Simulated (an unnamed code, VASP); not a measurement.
**Ir in VASP and in the unnamed code**

Contents of INCAR:

```
PREC = Accurate ; ENCUT = 500
EDIFF = 1E-7 ; ISMEAR = 0
SIGMA = 0.1 ; LREAL = False
LASPH = True ; NELM = 120
ALGO = Normal ; ISIF = 3
LWAVE = False ; LCHARG = False
GGA = PS ; IBRION = 2
NSW = 90 ; EDIFFG = -0.04
GGA_COMPAT = False ; NELMIN = 4
```

KPOINTS

```
regular mesh
0
Gamma
  6 6 4
```

POSCAR

```
Ir
1.0
    4.2638166189      0.0000000000      0.0000000000
   -2.1319083095      3.6925735091      0.0000000000
    0.0000000000      0.0000000000      4.6976313865
Ir
4
Direct
    0.0000000000      0.0000000000      0.2500000000
    0.0000000000      0.0000000000      0.7500000000
    0.3333333333      0.6666666667      0.7500000000
    0.6666666667      0.3333333333      0.2500000000
```

Input for the unnamed code:

```yaml
crystal:
  lattice:
    - [4.2638166189, 0.0, 0.0]
    - [-2.1319083095, 3.6925735091, 0.0]
    - [0.0, 0.0, 4.6976313865]
  atoms:
    - { symbol: Ir, position: [0.0, 0.0, 0.25] }
    - { symbol: Ir, position: [0.0, 0.0, 0.75] }
    - { symbol: Ir, position: [0.3333333333, 0.6666666667, 0.75] }
    - { symbol: Ir, position: [0.6666666667, 0.3333333333, 0.25] }
basis:
  ecutwfc: 420
kpoints:
  mp_grid: { grid: [6, 6, 4] }
hamiltonian:
  xc: pbesol
scf:
  occupations: { method: gaussian, width: 0.1 }
  lower_state_search: "off"
output:
  forces: true
  stress: true
  eigenvalues: true
relax:
  adjacent_minimum: "off"
  f_tol: 0.04
  max_steps: 70
  cell: { stress_tol: 0.4 }
```

Alike in both runs: task relaxation of cell and atoms; functional PBEsol; k mesh 6 × 6 × 4; occupations gaussian, width 0.1 eV; no spin polarisation.

|  | VASP | unnamed code |
| --- | --- | --- |
| version | VASP 6.6.1 | unnamed code |
| potentials or method | VASP PAW PBE potentials, release 64 (Ir), cutoff 500 eV | scalar-relativistic, plane waves, PAW |
| valence electrons in the cell | 36 | 68 |

|  | VASP | unnamed code | unnamed code less VASP |
| --- | --- | --- | --- |
| gap on the k mesh at the Fermi level, each at its own relaxed structure (eV) | none | none | - |
| relaxed volume (Å³/atom) | 18.59 | 18.58 | -0.001 |
| relaxed cell length with the largest relative difference (Å) | 4.805 | 4.801 | -0.0039 |

VASP's potentials were made for PBE, not for PBEsol. A gap of «none» marks a metal or a gap that the smearing closes. VASP's potentials hold 36 valence electrons a cell and the unnamed code's 68, so a difference there can come from the potentials and not from the codes.

Neither program's run includes spin-orbit coupling. Noted on VASP's run: too few bands were computed for a metal, which may touch its energy and stress.

A second look at the settings:

There is a warning in the output of the VASP run above:

```
Your highest band is occupied at some k-points! Unless you are
performing a calculation for an insulator or semiconductor, without
unoccupied bands, you have included TOO FEW BANDS!! Please increase
the parameter NBANDS in file INCAR to ensure that the highest band
is unoccupied at all k-points. It is always recommended to include
a few unoccupied bands to accelerate the convergence of
molecular-dynamics runs (even for insulators or semiconductors),
since the presence of unoccupied bands improves wavefunction
prediction and helps to suppress 'band-crossings'.
```

With 22 bands the highest one wasn't always empty. A run without an empty band can't tell whether further states should be occupied, and if they should, its results are off.

So the calculation was run again with this line in the INCAR, and nothing else changed:

```
NBANDS = 31
```

The warning no longer appears.

|  | first run | second run |
| --- | --- | --- |
| relaxed volume per atom (Å³) | 18.59 | 18.58 |
| relaxed length of the third cell vector (Å) | 4.805 | 4.804 |

Here the values hardly move, which could only be known by checking.

Both runs used VASP 6.6.1, the later one in a build with local bug fixes.
